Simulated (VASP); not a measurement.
# Cu2O (Pn-3m) in VASP: G0W0 quasiparticle levels with PBE

Aim: the G0W0 quasiparticle levels of Cu2O with PBE.

All numbers are computed with VASP 6.6.1; they aren't measurements. Logs are shortened: lines on timing, memory, paths and dates and some standing lists are left out, and cuts for length are marked.

## (1) The cell of the first run

Symmetry: Pn-3m, No. 224, cubic system. The conventional cell has a = 4.270 Å, b = 4.270 Å, c = 4.270 Å, α = 90.00°, β = 90.00°, γ = 90.00°. Cu (site symmetry -3m) has 2 O at 1.85 Å within 2.5 Å. O (site symmetry -43m) has 4 Cu at 1.85 Å within 2.5 Å.

## (2) G0W0 quasiparticle levels, PBE

Input file POSCAR:

```
Cu2O
1.0
    4.2700000000      0.0000000000      0.0000000000
    0.0000000000      4.2700000000      0.0000000000
    0.0000000000      0.0000000000      4.2700000000
Cu O
4 2
Direct
    0.2500000000      0.2500000000      0.2500000000
    0.2500000000      0.7500000000      0.7500000000
    0.7500000000      0.2500000000      0.7500000000
    0.7500000000      0.7500000000      0.2500000000
    0.0000000000      0.0000000000      0.0000000000
    0.5000000000      0.5000000000      0.5000000000
```

Input file INCAR.step1:

```
SYSTEM = Cu2O
  ALGO = Normal
  EDIFF = 1E-8
  ENCUT = 500
  GGA = PE
  ISMEAR = 0
  LASPH = .TRUE.
  LCHARG = .FALSE.
  LREAL = .FALSE.
  LWAVE = .TRUE.
  NELM = 80
  PREC = Accurate
  SIGMA = 0.01
```

Input file INCAR.step2:

```
SYSTEM = Cu2O
  ALGO = Exact
  EDIFF = 1E-8
  ENCUT = 500
  GGA = PE
  ISMEAR = 0
  ISTART = 1
  LASPH = .TRUE.
  LCHARG = .FALSE.
  LOPTICS = .TRUE.
  LREAL = .FALSE.
  LWAVE = .TRUE.
  NBANDS = 768
  NELM = 1
  PREC = Accurate
  SIGMA = 0.01
```

Input file INCAR.step3:

```
SYSTEM = Cu2O
  ALGO = EVGW0
  EDIFF = 1E-8
  ENCUT = 500
  ENCUTGW = 180.0
  GGA = PE
  ISMEAR = 0
  ISTART = 1
  LASPH = .TRUE.
  LCHARG = .FALSE.
  LREAL = .FALSE.
  LWAVE = .FALSE.
  NBANDS = 768
  NBANDSGW = 36
  NELMGW = 1
  NOMEGA = 48
  PREC = Accurate
  PRECFOCK = Fast
  SIGMA = 0.01
```

Input file KPOINTS:

```
k-points
0
G
  2 2 2
  0 0 0
```

Potentials or basis: VASP PAW PBE potentials, release 64 (Cu_GW, O_GW).

Run with:

```
> cat potpaw_PBE.64/Cu_GW/POTCAR potpaw_PBE.64/O_GW/POTCAR > POTCAR
> cp INCAR.step1 INCAR
> mpirun -np 1 vasp_std > vasp.out
> cp INCAR.step2 INCAR
> mpirun -np 1 vasp_std > vasp.out
> cp INCAR.step3 INCAR
> mpirun -np 1 vasp_std > vasp.out
```

OUTCAR:

```text
SYSTEM = Cu2O
   EDIFF = 1E-8
   ENCUT = 500
   ENCUTGW = 180.0
   GGA = PE
   ISMEAR = 0
   ISTART = 1
   LASPH = .TRUE.
   LREAL = .FALSE.
   NELMGW = 1
   PREC = Accurate
   PRECFOCK = Fast

 ion  position               nearest neighbor table
   1  0.250  0.250  0.250-   5 1.85   6 1.85
   2  0.250  0.750  0.750-   5 1.85   6 1.85
   3  0.750  0.250  0.750-   5 1.85   6 1.85
   4  0.750  0.750  0.250-   5 1.85   6 1.85
   5  0.000  0.000  0.000-   1 1.85   2 1.85   3 1.85   4 1.85
   6  0.500  0.500  0.500-   1 1.85   2 1.85   3 1.85   4 1.85

  LATTYP: Found a simple cubic cell.
 ALAT       =     4.2700000000

  Lattice vectors:

 A1 = (   4.2700000000,   0.0000000000,   0.0000000000)
 A2 = (   0.0000000000,   4.2700000000,   0.0000000000)
 A3 = (   0.0000000000,   0.0000000000,   4.2700000000)

Analysis of symmetry for initial positions (statically):
=====================================================================
 Subroutine PRICEL returns:
 Original cell was already a primitive cell.

 Routine SETGRP: Setting up the symmetry group for a
 simple cubic supercell.

 Subroutine GETGRP returns: Found 48 space group operations
 (whereof 24 operations were pure point group operations)
 out of a pool of 48 trial point group operations.

The static configuration has the point symmetry T_d .
 The point group associated with its full space group is O_h .

Analysis of symmetry for dynamics (positions and initial velocities):
=====================================================================
 Subroutine PRICEL returns:
 Original cell was already a primitive cell.

 Routine SETGRP: Setting up the symmetry group for a
 simple cubic supercell.

 Subroutine GETGRP returns: Found 48 space group operations
 (whereof 24 operations were pure point group operations)
 out of a pool of 48 trial point group operations.

The dynamic configuration has the point symmetry T_d .
 The point group associated with its full space group is O_h .

 Subroutine INISYM returns: Found 48 space group operations
 (whereof 24 operations are pure point group operations),
 and found     1 'primitive' translations

----------------------------------------------------------------------------------------

                                     Primitive cell

  volume of cell :      77.8545

  direct lattice vectors                    reciprocal lattice vectors
     4.270000000  0.000000000  0.000000000     0.234192037  0.000000000  0.000000000
     0.000000000  4.270000000  0.000000000     0.000000000  0.234192037  0.000000000
     0.000000000  0.000000000  4.270000000     0.000000000  0.000000000  0.234192037

  length of vectors
     4.270000000  4.270000000  4.270000000     0.234192037  0.234192037  0.234192037

  position of ions in fractional coordinates (direct lattice)
     0.250000000  0.250000000  0.250000000
     0.250000000  0.750000000  0.750000000
     0.750000000  0.250000000  0.750000000
     0.750000000  0.750000000  0.250000000
     0.000000000  0.000000000  0.000000000
     0.500000000  0.500000000  0.500000000

  ion indices of the primitive-cell ions
   primitive index   ion index
                 1           1
                 2           2
                 3           3
                 4           4
                 5           5
                 6           6

----------------------------------------------------------------------------------------

 KPOINTS: k-points

Automatic generation of k-mesh.
 Grid dimensions read from file:
 generate k-points for:    2    2    2

 Generating k-lattice:

  Cartesian coordinates                     Fractional coordinates (reciprocal lattice)
     0.117096019  0.000000000  0.000000000     0.500000000  0.000000000  0.000000000
     0.000000000  0.117096019  0.000000000     0.000000000  0.500000000  0.000000000
     0.000000000  0.000000000  0.117096019     0.000000000  0.000000000  0.500000000

  Length of vectors
     0.117096019  0.117096019  0.117096019

  Shift w.r.t. Gamma in fractional coordinates (k-lattice)
     0.000000000  0.000000000  0.000000000

 Subroutine IBZKPT returns following result:
 ===========================================

 Found      4 irreducible k-points:

 Following reciprocal coordinates:
            Coordinates               Weight
  0.000000  0.000000  0.000000      1.000000
  0.500000  0.000000  0.000000      3.000000
  0.500000  0.500000  0.000000      3.000000
  0.500000  0.500000  0.500000      1.000000
   k-points           NKPTS =      4   k-points in BZ     NKDIM =      8   number of bands    NBANDS=    768
   number of dos      NEDOS =    301   number of ions     NIONS =      6
   total plane-waves  NPLWV =  32768
   dimension x,y,z NGX =    32 NGY =   32 NGZ =   32
   dimension x,y,z NGXF=    64 NGYF=   64 NGZF=   64
   ions per type =               4   2
   NGX,Y,Z   is equivalent  to a cutoff of  12.46, 12.46, 12.46 a.u.
   NGXF,Y,Z  is equivalent  to a cutoff of  24.92, 24.92, 24.92 a.u.
 SYSTEM =  Cu2O
   PREC   = accura    normal or accurate (medium, high low for compatibility)
   ISTART =      1    job   : 0-new  1-cont  2-samecut
   ICHARG =      0    charge: 1-file 2-atom 10-const
   ISPIN  =      1    spin polarized calculation?
   LNONCOLLINEAR =      F non collinear calculations
   LSORBIT =      F    spin-orbit coupling
   LASPH  =      T    aspherical Exc in radial PAW
   ENCUT  =  500.0 eV  36.75 Ry    6.06 a.u.   7.79  7.79  7.79*2*pi/ulx,y,z
   NELM   =     60;   NELMIN=  2; NELMDL=  0     # of ELM steps
   EDIFF  = 0.1E-07   stopping-criterion for ELM
   LREAL  =      F    real-space projection
   EDIFFG = 0.1E-06   stopping-criterion for IOM
   NSW    =      0    number of steps for IOM
   IBRION =     -1    ionic relax: 0-MD 1-quasi-New 2-CG
   NFREE  =      0    steps in history (QN), initial steepest desc. (CG)
   ISIF   =      0    stress and relaxation
   ISYM   =      3    0-nonsym 1-usesym 2-fastsym
   POTIM  = 0.5000    time-step for ionic-motion
   TEBEG  =    0.0;   TEEND  =   0.0 temperature during run
   PSTRESS=    0.0 pullay stress
   NELECT =      56.0000    total number of electrons
   NUPDOWN=      -1.0000    fix difference up-down
   EMIN   =  10.00;   EMAX   =-10.00  energy-range for DOS
   EFERMI =   0.00;   METHOD = LEGACY
   ISMEAR =     0;   SIGMA  =   0.01  broadening in eV -4-tet -1-fermi 0-gaus
   EFERMI_NEDOS =   21; number of points for ismear=-14 and -15
   IALGO  =     38    algorithm
   IMIX   =      4    mixing-type and parameters
     AMIX     =   0.40;   BMIX     =  1.00
     AMIX_MAG =   1.60;   BMIX_MAG =  1.00
  volume/ion in A,a.u.               =      12.98        87.56
  Fermi-wavevector in a.u.,A,eV,Ry     =   1.466818  2.771885 29.273693  2.151556
  Thomas-Fermi vector in A             =   2.582510
   LORBIT       =      0    0 simple, 1 ext, 2 COOP (PROOUT), +10 PAW based schemes
   GGA     = PE    functional components
   LHFCALC =     T    Hartree Fock is set to
   PRECFOCK=fast      Normal, Fast or Accurate (Low or Medium for compatibility)
   ENCUT4O =  -1.0   cutoff for four orbital integrals eV
   NKREDX  =     1    reduce k-point grid by
   NKREDY  =     1    reduce k-point grid by
   NKREDZ  =     1    reduce k-point grid by
   AEXX    =    1.0000 exact exchange contribution
   HFSCREEN=    0.0000 screening length (either q_TF or 0.3 A-1)
   HFSCREENC=   0.0000 screening length for correlation (either q_TF or 0.3 A-1)
   ENCUTFOCK=  -1.0 apply spherical cutoff to Coloumb kernel
   IVDW    =     0    specifies the selected vdW correction
   LEPSILON=     F    determine dielectric tensor
   LRPA    =     F    only Hartree local field effects (RPA)
   LRPAFORCE           =     F    calculate RPA forces
   ENCUTGW             = 180.0    cutoff for response function in eV
   ENCUTGWSOFT         = 144.0    soft cutoff for Coulomb kernel in GW response function in eV
   ENCUTLF             =  -1.0    cutoff for local field effects
   NELMGW              =     1    number of iterations in solving QP/BSE equation
   NELMHF              =     1    number of iterations in the inner HF iteration
   NKREDLFX            =     1    NKREDLFY  =   1   NKREDLFZ  =   1
 non-spin polarized calculation
 Gauss-broadening in eV      SIGMA  =   0.01
  energy-cutoff  :      500.00
  volume of cell :       77.85
 maximum number of plane-waves:      2000
 NGX is ok and might be reduce to    32
  NGX = 18; NGY = 18; NGZ = 18
   NGX = 15   NGY = 15   NGZ = 15
 maximum number of plane-waves:       437

 QP shifts <psi_nk| G(iteration)W_0 |psi_nk>: iteration 1
 for sc-GW calculations column KS-energies equals QP-energies in previous step
 and V_xc(KS)=  KS-energies - (<T + V_ion + V_H > + <T+V_H+V_ion>^1  + <V_x>^1)

 k-point   1 :       0.0000    0.0000    0.0000
  band No.  KS-energies  QP-energies   sigma(KS)   V_xc(KS)     V^pw_x(r,r')   Z            occupation Imag(sigma)

      1     -16.6829     -17.7109     -20.9820     -19.2584     -30.8141       0.5965       2.0000       0.9521
      2     -15.9523     -17.0930     -21.6954     -19.8875     -31.2945       0.6310       2.0000       0.8562
      3      -3.7835      -4.1413     -17.9434     -17.3859     -24.6520       0.6418       2.0000       0.5877
      4      -3.7835      -4.1413     -17.9434     -17.3859     -24.6520       0.6418       2.0000       0.5877
      5      -3.7835      -4.1413     -17.9434     -17.3859     -24.6520       0.6418       2.0000       0.5877
      6      -1.4659      -1.9740     -12.6594     -11.9054     -17.5707       0.6739       2.0000       0.5301
[... 28 lines left out ...]
     35      12.6215      12.4048      -9.5671      -9.2693      -3.3033       0.7277       0.0000      -0.5603
     36      12.6215      12.4048      -9.5671      -9.2693      -3.3033       0.7277       0.0000      -0.5603

 k-point   2 :       0.5000    0.0000    0.0000
  band No.  KS-energies  QP-energies   sigma(KS)   V_xc(KS)     V^pw_x(r,r')   Z            occupation Imag(sigma)

      1     -16.3147     -17.4043     -21.3608     -19.5854     -31.0735       0.6137       2.0000       0.8993
      2     -16.3147     -17.4043     -21.3608     -19.5854     -31.0735       0.6137       2.0000       0.8993
      3      -3.1671      -3.4742     -18.7068     -18.2368     -25.1685       0.6533       2.0000       0.4739
      4      -3.1671      -3.4742     -18.7068     -18.2368     -25.1685       0.6533       2.0000       0.4739
      5      -3.1280      -3.5873     -17.2143     -16.5211     -22.7521       0.6627       2.0000       0.3488
      6      -3.1280      -3.5873     -17.2143     -16.5211     -22.7521       0.6627       2.0000       0.3488
[... 28 lines left out ...]
     35      11.0247      10.9532     -11.1119     -11.0140      -5.9801       0.7314       0.0000      -0.4381
     36      11.0247      10.9532     -11.1119     -11.0140      -5.9801       0.7314       0.0000      -0.4381

 k-point   3 :       0.5000    0.5000    0.0000
  band No.  KS-energies  QP-energies   sigma(KS)   V_xc(KS)     V^pw_x(r,r')   Z            occupation Imag(sigma)

      1     -16.2925     -17.3947     -21.4126     -19.6332     -31.1267       0.6194       2.0000       0.9014
      2     -16.2925     -17.3947     -21.4126     -19.6332     -31.1267       0.6194       2.0000       0.9014
      3      -3.9150      -4.3090     -16.8847     -16.2720     -22.6963       0.6432       2.0000       0.4383
      4      -3.9150      -4.3090     -16.8847     -16.2720     -22.6963       0.6432       2.0000       0.4383
      5      -2.7364      -3.1330     -18.6174     -18.0181     -24.9548       0.6619       2.0000       0.4166
      6      -2.7364      -3.1330     -18.6174     -18.0181     -24.9548       0.6619       2.0000       0.4166
[... 28 lines left out ...]
     35      11.6706      11.6233     -11.1290     -11.0642      -5.6109       0.7293       0.0000      -0.5436
     36      11.6706      11.6233     -11.1290     -11.0642      -5.6109       0.7293       0.0000      -0.5436

 k-point   4 :       0.5000    0.5000    0.5000
  band No.  KS-energies  QP-energies   sigma(KS)   V_xc(KS)     V^pw_x(r,r')   Z            occupation Imag(sigma)

      1     -16.5045     -17.5464     -21.3148     -19.5802     -31.1497       0.6007       2.0000       0.9099
      2     -16.0295     -17.1549     -21.5872     -19.7707     -31.1914       0.6195       2.0000       0.8603
      3      -3.6888      -4.0398     -17.8740     -17.3318     -24.3277       0.6473       2.0000       0.5314
      4      -3.6888      -4.0398     -17.8740     -17.3318     -24.3277       0.6473       2.0000       0.5314
      5      -3.6888      -4.0398     -17.8740     -17.3318     -24.3277       0.6473       2.0000       0.5314
      6      -2.2364      -2.7902     -17.4402     -16.6302     -22.3168       0.6838       2.0000       0.1856
[... 28 lines left out ...]
     35      10.4328      10.3484     -10.1536     -10.0424      -4.6029       0.7587       0.0000      -0.3729
     36      11.0022      11.3771     -12.2810     -12.7791      -5.8296       0.7527       0.0000      -0.5040
```

Wall time 6.7 min (1 thread of Intel Xeon 6975P-C (Granite Rapids), shared host); peak memory 0.9 GiB.

What came out:

| Property | Result |
| --- | --- |
| Quasiparticle gap | 1.26 eV |
| Least direct quasiparticle gap | 1.26 eV |
| Band gap of the starting levels on the mesh | 0.52 eV |
| Least direct gap of the starting levels on the mesh | 0.52 eV |

Caveat: the k points lie up to 0.74 Å⁻¹ apart; screening cutoff and mesh are small and nothing is extrapolated, so the quasiparticle values aren't converged.

Checking the settings:

The output of the VASP run above holds a warning:

```
Automatic setting of frequency mesh for GW failed. Frequency mesh
properly not suitable for determining QP energies. Consider
increasing number of kpoints.
```

The frequency grid, with NOMEGA = 48 and OMEGAMAX left to VASP, is too coarse for a Kohn–Sham gap of 0.52 eV. The warning speaks of k-points, but it appears when OMEGAMAX/NOMEGA is more than about half the Kohn–Sham gap, and a denser frequency grid ends it on the same k mesh.

So the calculation was run again with these lines in the INCAR, all else as before:

```
NOMEGA = 128
OMEGAMAX = 30
```

The warning no longer appears. A third run, with NOMEGA = 224, tests whether that is enough.

|  | first run | second run | third run |
| --- | --- | --- | --- |
| quasiparticle gap (eV) | 1.26 | 1.22 | 1.20 |

The gap is not yet settled: the two finer grids differ by 0.02 eV. VASP's default broadening (CSHIFT) shrinks with the grid's spacing, so finer grids also sharpen the poles, and the three values, 1.20 to 1.26 eV, show the uncertainty from this source. The k mesh, the bands and the response cutoff are unchanged, so this says nothing about their convergence.

All runs used VASP 6.6.1, the later ones in a build with local bug fixes that don't change this comparison. The second took 7.5 min on one core of an Intel Xeon 6975P-C, on a shared host.
